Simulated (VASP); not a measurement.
GaSb4:

```xyz
5
Lattice="4.5054 0.0000 0.0000 0.0000 4.5054 0.0000 0.0000 0.0000 7.8311" Properties=species:S:1:pos:R:3 pbc="T T T"
Ga    2.2527    2.2527    0.0000
Sb    0.0000    2.2527    5.6918
Sb    2.2527    0.0000    5.6918
Sb    0.0000    2.2527    2.1393
Sb    2.2527    0.0000    2.1393
```

The cell was generated, and may not be a known phase.

```yaml
Program: VASP 6.6.1
Task: relaxation of cell and atoms
Functional: PBE
Potentials_or_basis: VASP PAW PBE potentials, release 64 (Ga_d, Sb)
Cutoff: 600 eV
k_mesh: 4 × 4 × 2
Occupations: gaussian, width 0.1 eV
Spin: no spin polarisation
```

At the start: pressure -3.3 GPa; volume 31.79 Å³/atom.

Question: How do energy, volume and symmetry change on relaxing?

Answer: Over 14 steps the energy falls by 104.6 meV/atom and the volume is 29.46 Å³/atom (-7.3 %); space group P4/mmm (No. 123, to 0.1 Å) before and after.

The path:
```csv
step,energy change (eV),largest force (eV/Å),pressure (GPa),volume (Å³)
1,0.0000,0.2238,-3.34,158.96
2,-0.1822,0.3207,0.64,144.17
3,-0.1822,0.3159,0.49,144.55
4,-0.2789,0.5537,0.53,143.69
5,-0.3865,0.5237,1.05,142.22
6,-0.4004,0.4785,1.42,141.59
7,-0.4446,0.2725,0.55,144.53
8,-0.4497,0.1784,0.27,145.88
9,-0.4824,0.1704,-0.20,147.34
10,-0.5027,0.1551,-0.86,149.71
11,-0.5044,0.1482,-1.01,150.26
12,-0.5224,0.0487,0.18,147.01
13,-0.5224,0.0506,0.13,147.08
14,-0.5232,0.0364,0.12,147.32
```

Final structure:
```
CELL_PARAMETERS angstrom
4.48110 0.00000 0.00000
0.00000 4.48110 0.00000
0.00000 0.00000 7.33657
ATOMIC_POSITIONS crystal
Ga 0.50000 0.50000 0.00000
Sb 0.00000 0.50000 0.70529
Sb 0.50000 0.00000 0.70529
Sb 0.00000 0.50000 0.29471
Sb 0.50000 0.00000 0.29471
```

Caveat: the k points lie up to 0.43 Å⁻¹ apart in the final cell; the highest band isn't always empty, so the run may have too few bands.

Cost: the PBE cell relaxation behind this (5 atoms in its input) took 9.1 min on one MPI rank of virtual AMD Turin. Command: `mpirun -np 1 vasp_std > vasp.out`. The host was shared with other jobs.

Checking the settings:

The output of the VASP run above holds a warning:

```
Your highest band is occupied at some k-points! Unless you are
performing a calculation for an insulator or semiconductor, without
unoccupied bands, you have included TOO FEW BANDS!! Please increase
the parameter NBANDS in file INCAR to ensure that the highest band
is unoccupied at all k-points. It is always recommended to include
a few unoccupied bands to accelerate the convergence of
molecular-dynamics runs (even for insulators or semiconductors),
since the presence of unoccupied bands improves wavefunction
prediction and helps to suppress 'band-crossings'.
```

With 20 bands the highest one wasn't always empty. A run without an empty band can't tell whether further states should be occupied, and if they should, its results are off.

The run was repeated with this line in the INCAR, all else as before:

```
NBANDS = 28
```

The warning no longer appears.

|  | first run | second run |
| --- | --- | --- |
| relaxed volume per atom (Å³) | 29.46 | 29.51 |
| relaxed length of the first cell vector (Å) | 4.481 | 4.482 |
| relaxed length of the third cell vector (Å) | 7.337 | 7.346 |

Here the values hardly move, which could only be known by checking.

Both runs used VASP 6.6.1, the later one in a build with local bug fixes. The second took 5.1 min on one core of an Intel Xeon 6975P-C, on a shared host.
